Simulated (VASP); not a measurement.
# What goes wrong when the modes of InP are computed with a bad input

Aim: see how common mistakes in a phonon run show up, on InP. The starting structure is a measured crystal structure from the Crystallography Open Database.

Program: VASP 6.6.1. Level of theory: Kohn-Sham DFT with plane waves and PAW; LDA. Results are calculated unless marked as measured.

**1. Set-up**

Symmetry: F-43m, No. 216, cubic system. The conventional cell has a = 5.869 Å, b = 5.869 Å, c = 5.869 Å, α = 90.00°, β = 90.00°, γ = 90.00°. In has 4 P at 2.54 Å nearest. P has 4 In at 2.54 Å nearest. Farther neighbours are not listed.

Coordinates:

```
In P
1.0
     0.00000    2.93435    2.93435
     2.93435    0.00000    2.93435
     2.93435    2.93435    0.00000
In P
1 1
Cartesian
  0.0000 0.0000 0.0000
  4.4015 4.4015 4.4015
```

**2. Reference modes**

The cell comes from a relaxation at this level, not shown (49.50 Å³).

File INCAR:

```
SYSTEM = InP
PREC = Accurate
ENCUT = 450
EDIFF = 1E-08
NELM = 100
ISMEAR = 0
SIGMA = 0.03
LREAL = .FALSE.
ALGO = Normal
GGA = CA
NBANDS = 15
LORBIT = 11
LWAVE = .FALSE.
LCHARG = .FALSE.
KPAR = 2
IBRION = 8
LEPSILON = .TRUE.
ISIF = 2
```

File POSCAR:

```
InP
1.0
    0.0000000000      2.9142325403      2.9142325403
    2.9142325403      0.0000000000      2.9142325403
    2.9142325403      2.9142325403      0.0000000000
In P
1 1
Direct
    0.0000000000      0.0000000000      0.0000000000
    0.7500000000      0.7500000000      0.7500000000
```

File KPOINTS:

```
Automatic mesh
0
Gamma
6 6 6
0 0 0
```

The projector-augmented-wave data sets are In_d and P (LDA family, release 64).

Command:

```sh
mpirun -np 2 vasp_std
```

The log of the run:

```text
[banner, memory and clock lines left out]
running    2 mpi-ranks, on    1 nodes
 distrk:  each k-point on    1 cores,    2 groups
 distr:  one band on    1 cores,    1 groups

 POSCAR found type information on POSCAR InP
 POSCAR found :  2 types and       2 ions
 LDA part: xc-table for (Slater(with rela. corr.)+CA(PZ))
 , standard interpolation
 POSCAR, INCAR and KPOINTS ok, starting setup
 FFT: planning ... GRIDC
 FFT: planning ... GRID_SOFT
 FFT: planning ... GRID
 WAVECAR not read
 entering main loop
       N       E                     dE             d eps       ncg     rms          rms(c)
DAV:   1     0.988198688647E+02    0.98820E+02   -0.77139E+03   503   0.121E+03
DAV:   2    -0.341915963023E+01   -0.10224E+03   -0.98373E+02   508   0.283E+02
DAV:   3    -0.993729642215E+01   -0.65181E+01   -0.64884E+01   634   0.750E+01
DAV:   4    -0.101005058926E+02   -0.16321E+00   -0.16317E+00   573   0.129E+01
DAV:   5    -0.101090651098E+02   -0.85592E-02   -0.85591E-02   744   0.254E+00    0.598E+00
DAV:   6    -0.970937644937E+01    0.39969E+00   -0.61552E-01   757   0.137E+01    0.357E+00
DAV:   7    -0.966541780888E+01    0.43959E-01   -0.15568E-01   696   0.335E+00    0.119E+00
DAV:   8    -0.966014902752E+01    0.52688E-02   -0.14245E-02   653   0.147E+00    0.404E-01
DAV:   9    -0.965991087270E+01    0.23815E-03   -0.11518E-03   669   0.411E-01    0.186E-01
DAV:  10    -0.965994236893E+01   -0.31496E-04   -0.15532E-04   754   0.148E-01    0.115E-01
DAV:  11    -0.965994635944E+01   -0.39905E-05   -0.31056E-05   720   0.897E-02    0.741E-02
DAV:  12    -0.965994381494E+01    0.25445E-05   -0.54826E-06   620   0.202E-02    0.128E-02
DAV:  13    -0.965994379283E+01    0.22113E-07   -0.45409E-07   571   0.366E-03    0.106E-02
DAV:  14    -0.965994376915E+01    0.23676E-07   -0.37432E-08   641   0.310E-03    0.328E-03
DAV:  15    -0.965994375640E+01    0.12750E-07   -0.38758E-08   592   0.186E-03    0.750E-04
DAV:  16    -0.965994375657E+01   -0.17053E-09   -0.21604E-09   345   0.296E-04
   1 F= -.96599438E+01 E0= -.96599438E+01  d E =-.926054E-12
 Linear response reoptimize wavefunctions to high precision
DAV:   1    -0.965994375658E+01   -0.11823E-10   -0.28454E-10   359   0.184E-04
 Linear response G [H, r] |phi>, progress :
  Direction:   1
       N       E                     dE             d eps       ncg     rms
RMM:   1    -0.490063395697E+02   -0.49006E+02    0.35181E+02   629   0.133E+02
RMM:   2    -0.654866644824E+02   -0.16480E+02   -0.17053E+01   900   0.328E+01
RMM:   3    -0.658795394768E+02   -0.39287E+00   -0.22175E+00   925   0.116E+01
RMM:   4    -0.658801084307E+02   -0.56895E-03   -0.26774E-01   924   0.468E+00
RMM:   5    -0.659007587334E+02   -0.20650E-01   -0.13086E-01   937   0.205E+00
RMM:   6    -0.659004243011E+02    0.33443E-03   -0.16636E-02   973   0.756E-01
RMM:   7    -0.659005725089E+02   -0.14821E-03   -0.18345E-03   968   0.247E-01
RMM:   8    -0.659005771754E+02   -0.46665E-05   -0.33346E-04  1022   0.115E-01
RMM:   9    -0.659005947996E+02   -0.17624E-04   -0.28276E-04   977   0.399E-02
RMM:  10    -0.659005969475E+02   -0.21479E-05    0.97316E-05  1017   0.159E-02
RMM:  11    -0.659006139909E+02   -0.17043E-04    0.13369E-04   886   0.634E-03
RMM:  12    -0.659006011533E+02    0.12838E-04   -0.30933E-04   806   0.260E-03
RMM:  13    -0.659005982662E+02    0.28871E-05    0.11836E-04   734   0.130E-03
RMM:  14    -0.659005979364E+02    0.32987E-06    0.33399E-05   707   0.579E-04
RMM:  15    -0.659005997970E+02   -0.18606E-05   -0.71008E-06   598   0.362E-04
RMM:  16    -0.659005995446E+02    0.25244E-06   -0.46099E-07   533   0.227E-04
RMM:  17    -0.659005995347E+02    0.98744E-08    0.13822E-06   483   0.169E-04
RMM:  18    -0.659005995254E+02    0.93320E-08   -0.23699E-06   446   0.141E-04
RMM:  19    -0.659005995288E+02   -0.33979E-08    0.88621E-07   416   0.128E-04
RMM:  20    -0.659005995285E+02    0.23205E-09    0.21156E-07   393   0.122E-04
RMM:  21    -0.659005995284E+02    0.11077E-09    0.52127E-07   379   0.122E-04
RMM:  22    -0.659005995297E+02   -0.13313E-08    0.23172E-07   375   0.120E-04
 Linear response G [H, r] |phi>, progress :
  Direction:   2
       N       E                     dE             d eps       ncg     rms
RMM:   1    -0.471046259701E+02   -0.47105E+02    0.33717E+02   623   0.130E+02
RMM:   2    -0.666094831955E+02   -0.19505E+02   -0.17751E+01   894   0.319E+01
RMM:   3    -0.668738528171E+02   -0.26437E+00   -0.20823E+00   913   0.114E+01
RMM:   4    -0.668862232636E+02   -0.12370E-01   -0.41988E-01   921   0.468E+00
RMM:   5    -0.668906826406E+02   -0.44594E-02   -0.10736E-01   936   0.194E+00
RMM:   6    -0.668915201028E+02   -0.83746E-03   -0.13481E-02   967   0.712E-01
RMM:   7    -0.668917030229E+02   -0.18292E-03   -0.10466E-03   964   0.236E-01
RMM:   8    -0.668917805926E+02   -0.77570E-04   -0.33254E-04  1013   0.105E-01
RMM:   9    -0.668917892701E+02   -0.86775E-05    0.32545E-05   980   0.401E-02
RMM:  10    -0.668917909724E+02   -0.17023E-05    0.13291E-04  1003   0.145E-02
RMM:  11    -0.668917916076E+02   -0.63526E-06   -0.41500E-04   891   0.573E-03
RMM:  12    -0.668917915759E+02    0.31748E-07   -0.50086E-05   797   0.220E-03
RMM:  13    -0.668917916696E+02   -0.93724E-07    0.13153E-05   744   0.112E-03
RMM:  14    -0.668917917121E+02   -0.42530E-07   -0.10979E-05   688   0.519E-04
[...]
RMM:   9    -0.377395444693E+01    0.42609E-04    0.62125E-05  2829   0.990E-03    0.205E-03
RMM:  10    -0.377399624381E+01   -0.41797E-04    0.20588E-07  2797   0.283E-03    0.171E-03
RMM:  11    -0.377397787158E+01    0.18372E-04   -0.19264E-06  2885   0.128E-03    0.391E-04
RMM:  12    -0.377397978614E+01   -0.19146E-05    0.14567E-06  2647   0.453E-04    0.512E-04
RMM:  13    -0.377397898195E+01    0.80419E-06   -0.81646E-09  2330   0.202E-04    0.953E-05
RMM:  14    -0.377397751618E+01    0.14658E-05    0.78992E-08  1510   0.816E-05    0.812E-05
RMM:  15    -0.377397793003E+01   -0.41386E-06    0.12250E-07   889   0.524E-05    0.180E-05
RMM:  16    -0.377397771870E+01    0.21133E-06   -0.59808E-09   605   0.434E-05    0.188E-05
RMM:  17    -0.377397841343E+01   -0.69473E-06    0.24116E-08   548   0.424E-05    0.150E-06
 change of polarisation eV/A/(eV/A) component  2 :     1.299     7.301     0.351
 dielectric tensor                  component  2 :     4.750    27.688     1.282
 Linear response to external field, progress :
  Direction:   3
       N       E                     dE             d eps       ncg     rms          rms(c)
RMM:   1    -0.190003776501E+01   -0.19000E+01   -0.10116E+01  1757   0.618E+00
RMM:   2    -0.372530778801E+01   -0.18253E+01   -0.71504E-02  2522   0.187E+00    0.234E+00
RMM:   3    -0.369547073736E+01    0.29837E-01   -0.26571E-02  2613   0.118E+00    0.140E+00
RMM:   4    -0.376182460546E+01   -0.66354E-01   -0.29417E-02  2480   0.128E+00    0.218E-01
RMM:   5    -0.376887555482E+01   -0.70509E-02   -0.42013E-03  2671   0.482E-01    0.130E-01
RMM:   6    -0.377249576794E+01   -0.36202E-02   -0.35319E-04  2640   0.157E-01    0.561E-02
RMM:   7    -0.377378763612E+01   -0.12919E-02   -0.38362E-05  2672   0.705E-02    0.192E-02
RMM:   8    -0.377399579537E+01   -0.20816E-03   -0.50874E-05  2702   0.315E-02    0.120E-02
RMM:   9    -0.377395359439E+01    0.42201E-04   -0.41419E-06  2829   0.993E-03    0.205E-03
RMM:  10    -0.377399624910E+01   -0.42655E-04    0.79444E-06  2794   0.284E-03    0.172E-03
RMM:  11    -0.377397789841E+01    0.18351E-04   -0.14250E-05  2886   0.127E-03    0.364E-04
RMM:  12    -0.377397991457E+01   -0.20162E-05   -0.33614E-07  2640   0.453E-04    0.523E-04
RMM:  13    -0.377397893795E+01    0.97662E-06   -0.59079E-07  2371   0.204E-04    0.536E-05
RMM:  14    -0.377397795404E+01    0.98391E-06   -0.31647E-07  1482   0.804E-05    0.101E-04
RMM:  15    -0.377397761700E+01    0.33704E-06    0.78418E-08   880   0.521E-05    0.271E-05
RMM:  16    -0.377397806142E+01   -0.44442E-06   -0.49051E-10   608   0.428E-05    0.179E-05
RMM:  17    -0.377397797867E+01    0.82751E-07    0.10045E-08   546   0.418E-05    0.252E-06
 change of polarisation eV/A/(eV/A) component  3 :     1.034     0.636     7.301
 dielectric tensor                  component  3 :     3.778     2.326    27.688
 Linear response DOF=           2
 Linear response progress:
  Degree of freedom:   1/  2
       N       E                     dE             d eps       ncg     rms          rms(c)
RMM:   1    -0.234469997365E+00   -0.23447E+00   -0.65112E-02  1862   0.507E+00
RMM:   2    -0.237167612097E+00   -0.26976E-02   -0.15564E-02  2330   0.109E+00    0.934E-02
RMM:   3    -0.237105264239E+00    0.62348E-04   -0.20138E-03  2569   0.340E-01    0.472E-02
RMM:   4    -0.236905312022E+00    0.19995E-03   -0.21689E-04  2609   0.125E-01    0.245E-02
RMM:   5    -0.236872121794E+00    0.33190E-04   -0.59266E-05  2665   0.419E-02    0.839E-03
RMM:   6    -0.236880915514E+00   -0.87937E-05   -0.83370E-05  2742   0.157E-02    0.239E-03
RMM:   7    -0.236893826058E+00   -0.12911E-04   -0.98509E-05  2716   0.481E-03    0.615E-04
RMM:   8    -0.236886881510E+00    0.69445E-05   -0.45290E-05  2759   0.192E-03    0.307E-04
RMM:   9    -0.236882300099E+00    0.45814E-05   -0.11104E-05  2707   0.890E-04    0.656E-05
RMM:  10    -0.236881930224E+00    0.36987E-06   -0.59564E-06  2834   0.387E-04    0.669E-05
RMM:  11    -0.236881600171E+00    0.33005E-06   -0.39497E-06  2900   0.195E-04    0.316E-05
RMM:  12    -0.236881492416E+00    0.10775E-06   -0.12764E-06  2656   0.118E-04    0.302E-05
RMM:  13    -0.236881488032E+00    0.43847E-08   -0.10627E-06  2942   0.652E-05    0.121E-05
RMM:  14    -0.236881392377E+00    0.95655E-07   -0.23099E-07  2897   0.381E-05    0.330E-06
RMM:  15    -0.236881417677E+00   -0.25300E-07   -0.33663E-07  2501   0.245E-05    0.410E-06
RMM:  16    -0.236881400665E+00    0.17012E-07   -0.14168E-07  2511   0.177E-05    0.801E-07
RMM:  17    -0.236881381948E+00    0.18717E-07   -0.10642E-07  2024   0.137E-05    0.173E-06
RMM:  18    -0.236881376829E+00    0.51195E-08   -0.20150E-08  1926   0.115E-05    0.276E-07
 first order change of Fermi-energy   0.34792E-04
 force on displaced ion       1 direction 1 :  -8.269   0.000   0.000
 Born effective charge ion    1 direction 1 :   2.542   0.000   0.000
 Linear response progress:
  Degree of freedom:   2/  2
       N       E                     dE             d eps       ncg     rms          rms(c)
RMM:   1    -0.500978574827E-01   -0.50098E-01    0.36248E-02  2922   0.185E+00
RMM:   2    -0.483183853717E-01    0.17795E-02   -0.32509E-04  2265   0.646E-01    0.153E-01
RMM:   3    -0.488794209486E-01   -0.56104E-03   -0.15525E-03  2544   0.271E-01    0.594E-02
RMM:   4    -0.491268350251E-01   -0.24741E-03   -0.21829E-04  2586   0.104E-01    0.180E-02
RMM:   5    -0.491536629399E-01   -0.26828E-04   -0.23769E-05  2695   0.317E-02    0.112E-02
RMM:   6    -0.491461295293E-01    0.75334E-05   -0.78429E-06  2658   0.110E-02    0.402E-03
RMM:   7    -0.491453307589E-01    0.79877E-06   -0.24258E-07  2663   0.406E-03    0.161E-03
RMM:   8    -0.491479265449E-01   -0.25958E-05    0.76039E-07  2686   0.149E-03    0.456E-04
RMM:   9    -0.491479857075E-01   -0.59163E-07    0.15549E-06  2937   0.500E-04    0.249E-04
RMM:  10    -0.491480795056E-01   -0.93798E-07    0.42649E-07  2710   0.214E-04    0.511E-05
RMM:  11    -0.491481904854E-01   -0.11098E-06   -0.91980E-08  2877   0.823E-05    0.329E-05
RMM:  12    -0.491482159133E-01   -0.25428E-07    0.73035E-08  2784   0.314E-05    0.224E-05
RMM:  13    -0.491482064533E-01    0.94600E-08    0.20846E-09  2726   0.154E-05    0.166E-06
 first order change of Fermi-energy   0.15190E-03
 force on displaced ion       2 direction 1 :  -8.236  -0.000  -0.000
 Born effective charge ion    2 direction 1 :  -3.130   0.000   0.000
 Born effective charges drift removed
 Linear response finished
```

Wall time 5.3 min (2 MPI ranks of AMD EPYC 7R43, shared host); peak memory 0.35 GiB.

Lines that name or quote the potential files are left out of all logs, and their timing lines are given in words.

OUTCAR, selected parts (step 2):

```text
ion  position               nearest neighbor table
   1  0.000  0.000  0.000-   2 2.52   2 2.52   2 2.52   2 2.52
   2  0.750  0.750  0.750-   1 2.52   1 2.52   1 2.52   1 2.52

  LATTYP: Found a face centered cubic cell.
 ALAT       =     5.8284650806

 Subroutine GETGRP returns: Found 24 space group operations
 (whereof 24 operations were pure point group operations)

The static configuration has the point symmetry T_d .

 Found     16 irreducible k-points:

   k-points           NKPTS =     16   k-points in BZ     NKDIM =     16   number of bands    NBANDS=     15

   dimension x,y,z NGX =    30 NGY =   30 NGZ =   30
   dimension x,y,z NGXF=    60 NGYF=   60 NGZF=   60

   ENCUT  =  450.0 eV  33.07 Ry    5.75 a.u.   7.13  7.13  7.13*2*pi/ulx,y,z

   NELECT =      18.0000    total number of electrons

 k-points in reciprocal lattice and weights: Automatic mesh
   0.00000000  0.00000000  0.00000000       0.005
   0.16666667  0.00000000  0.00000000       0.037
   0.33333333  0.00000000  0.00000000       0.037
   0.50000000  0.00000000  0.00000000       0.019
   0.16666667  0.16666667  0.00000000       0.028
   0.33333333  0.16666667  0.00000000       0.111
   0.50000000  0.16666667  0.00000000       0.111
  -0.33333333  0.16666667  0.00000000       0.111
  -0.16666667  0.16666667  0.00000000       0.056
[...]
-0.33333333  0.33333333  0.16666667       0.111
  -0.33333333  0.50000000  0.16666667       0.056

 average (electrostatic) potential at core
       1 -95.0725       2 -83.8254

  Total       -0.0003620     -0.0003620     -0.0003620      0.0000000      0.0000000     -0.0000000
  in kB       -0.0117177     -0.0117177     -0.0117177      0.0000000      0.0000000     -0.0000000
  external PRESSURE =      -0.0117177 kB  Pullay stress =       0.0000000 kB

  energy-cutoff  :      450.00
  volume of cell :       49.50
      direct lattice vectors                 reciprocal lattice vectors
     0.000000000  2.914232540  2.914232540    -0.171571758  0.171571758  0.171571758
     2.914232540  0.000000000  2.914232540     0.171571758 -0.171571758  0.171571758
     2.914232540  2.914232540  0.000000000     0.171571758  0.171571758 -0.171571758

 POSITION                                       TOTAL-FORCE (eV/Angst)
 -----------------------------------------------------------------------------------
      0.00000      0.00000      0.00000        -0.000000     -0.000000      0.000000
      4.37135      4.37135      4.37135         0.000000      0.000000     -0.000000
 -----------------------------------------------------------------------------------
    total drift:                                0.000000      0.000000      0.000000

 MACROSCOPIC STATIC DIELECTRIC TENSOR (including local field effects in DFT)
 ------------------------------------------------------
          27.688222     0.000000    -0.000000
           0.000000    27.688222     0.000000
           0.000000     0.000000    27.688222
 ------------------------------------------------------

 PIEZOELECTRIC TENSOR (including local field effects)  for field in x, y, z        (C/m^2)
          XX          YY          ZZ          XY          YZ          ZX
  --------------------------------------------------------------------------------
  x     0.00000     0.00000    -0.00000     0.00000     1.01170    -0.00000
  y    -0.00000    -0.00000     0.00000    -0.00000     0.00000     1.01170
  z     0.00000     0.00000    -0.00000     1.01170     0.00000     0.00000

 BORN EFFECTIVE CHARGES (including local field effects) (in |e|, cummulative output)
 ---------------------------------------------------------------------------------
 ion    1
    1     2.83933     0.00000    -0.00000
    2     0.00000     2.83933     0.00000
    3    -0.00000     0.00000     2.83933
 ion    2
    1    -2.83933    -0.00000     0.00000
    2     0.00000    -2.83933    -0.00000
    3     0.00000    -0.00000    -2.83933

 Eigenvectors and eigenvalues of the dynamical matrix
 ----------------------------------------------------

   1 f  =    9.087616 THz    57.099177 2PiTHz  303.130248 cm-1    37.583344 meV
             X         Y         Z           dx          dy          dz
      0.000000  0.000000  0.000000     0.326439    0.326439   -0.000000
      4.371349  4.371349  4.371349    -0.627246   -0.627246   -0.000000

   2 f  =    9.087616 THz    57.099177 2PiTHz  303.130248 cm-1    37.583344 meV
             X         Y         Z           dx          dy          dz
      0.000000  0.000000  0.000000     0.326439   -0.326439    0.000000
      4.371349  4.371349  4.371349    -0.627246    0.627246    0.000000

   3 f  =    9.087616 THz    57.099177 2PiTHz  303.130248 cm-1    37.583344 meV
             X         Y         Z           dx          dy          dz
      0.000000  0.000000  0.000000     0.000000    0.000000   -0.461654
      4.371349  4.371349  4.371349     0.000000   -0.000000    0.887060

   4 f/i=    0.007486 THz     0.047034 2PiTHz    0.249696 cm-1     0.030958 meV
             X         Y         Z           dx          dy          dz
      0.000000  0.000000  0.000000    -0.878356   -0.123622   -0.009172
      4.371349  4.371349  4.371349    -0.457124   -0.064337   -0.004773

   5 f/i=    0.007486 THz     0.047034 2PiTHz    0.249696 cm-1     0.030958 meV
             X         Y         Z           dx          dy          dz
      0.000000  0.000000  0.000000     0.121460   -0.845152   -0.240502
      4.371349  4.371349  4.371349     0.063212   -0.439844   -0.125165

   6 f/i=    0.007486 THz     0.047034 2PiTHz    0.249696 cm-1     0.030958 meV
             X         Y         Z           dx          dy          dz
      0.000000  0.000000  0.000000     0.024778   -0.239398    0.853786
      4.371349  4.371349  4.371349     0.012895   -0.124591    0.444337

 MACROSCOPIC STATIC DIELECTRIC TENSOR IONIC CONTRIBUTION
 ------------------------------------------------------
           3.571227     0.000000    -0.000000
           0.000000     3.571227     0.000000
          -0.000000     0.000000     3.571227
 ------------------------------------------------------

 ELASTIC MODULI CONTR FROM IONIC RELAXATION (kBar)
 Direction    XX          YY          ZZ          XY          YZ          ZX
 --------------------------------------------------------------------------------
 XX          -0.0000      0.0000      0.0000     -0.0000      0.0000     -0.0000
 YY           0.0000     -0.0000      0.0000     -0.0000     -0.0000      0.0000
 ZZ           0.0000      0.0000     -0.0000      0.0000     -0.0000     -0.0000
 XY          -0.0000     -0.0000      0.0000   -246.0630      0.0000      0.0000
 YZ           0.0000     -0.0000     -0.0000      0.0000   -246.0630      0.0000
 ZX          -0.0000      0.0000     -0.0000      0.0000      0.0000   -246.0630
 --------------------------------------------------------------------------------

 PIEZOELECTRIC TENSOR IONIC CONTR  for field in x, y, z        (C/m^2)
          XX          YY          ZZ          XY          YZ          ZX
  --------------------------------------------------------------------------------
  x     0.00000    -0.00000    -0.00000     0.00000    -0.88207    -0.00000
  y    -0.00000     0.00000    -0.00000    -0.00000     0.00000    -0.88207
  z    -0.00000    -0.00000     0.00000    -0.88207     0.00000    -0.00000
```

Energies printed during the response cycles are not total energies of the cell.

Reference: the zone-centre mode is T2 303.1 cm⁻¹.

**Correction: too coarse a k mesh for the dielectric tensor**

The dielectric tensor of the phonon run in step 2 comes from a 6×6×6 mesh. It converges far more slowly with the k mesh than the energy does, because the transitions with the least energy weigh most and often lie in a small part of the zone. VASP doesn't warn of that, so only denser meshes can show it.

The rerun has a denser mesh (without the modes, to save time). Changes to INCAR:

```diff
-KPAR = 2
-IBRION = 8
```

KPOINTS:

```
Automatic mesh
0
Gamma
36 36 36
0 0 0
```

VASP rounds the bands to 16 for these ranks. Before and after:

| run | k mesh | ε∞ xx | Born charge xx of the first In (e) | Born charge xx of the first P (e) | wall time |
| --- | --- | --- | --- | --- | --- |
| first run | 6×6×6 | 27.688 | 2.839 | -2.839 | 5.3 min |
| the same again | 6×6×6 | 27.688 | 2.839 | -2.839 | 25 s (on 32 ranks) |
| test | 9×9×9 | 15.703 | 2.548 | -2.548 | 25 s (on 32 ranks) |
| test | 12×12×12 | 12.989 | 2.494 | -2.494 | 58 s (on 32 ranks) |
| test | 18×18×18 | 11.778 | 2.475 | -2.475 | 2.5 min (on 32 ranks) |
| test | 24×24×24 | 11.554 | 2.473 | -2.473 | 5.2 min (on 32 ranks) |
| rerun | 36×36×36 | 11.478 | 2.472 | -2.472 | 34 min |

The last two rows agree within 0.076 in ε∞ and 0.001 e, so these results are converged in this setting to about that. The first run was on 2 MPI ranks of AMD EPYC 7R43 (Zen 3), shared host. The new runs used another build of VASP 6.6.1, and the rerun was on 8 MPI ranks of AMD EPYC (Zen 3) in a virtual machine, shared host.

ε∞ xx goes from 27.688 to 11.478 (-58.5 %), the Born charge xx of the first In goes from 2.839 to 2.472 e (-12.9 %) and the Born charge xx of the first P goes from -2.839 to -2.472 e (-12.9 %). These values supersede the first ones. Other numbers and conclusions above still rest on the first settings, and may be off too.

(Continued in part 2 of 2.)

[Lines on the potential files, build, host, timing and source positions are cut from VASP's logs without a mark.]

[Logs are printed without paths, hosts, clocks, repeated set-up lines and the standing remarks that a program may print on its own settings, such as how far it seeks lower states.]

[Hosts, paths, dates, database ids (printed as entryN), source tags and the programs' standing remarks are cut or masked in the printed files.]
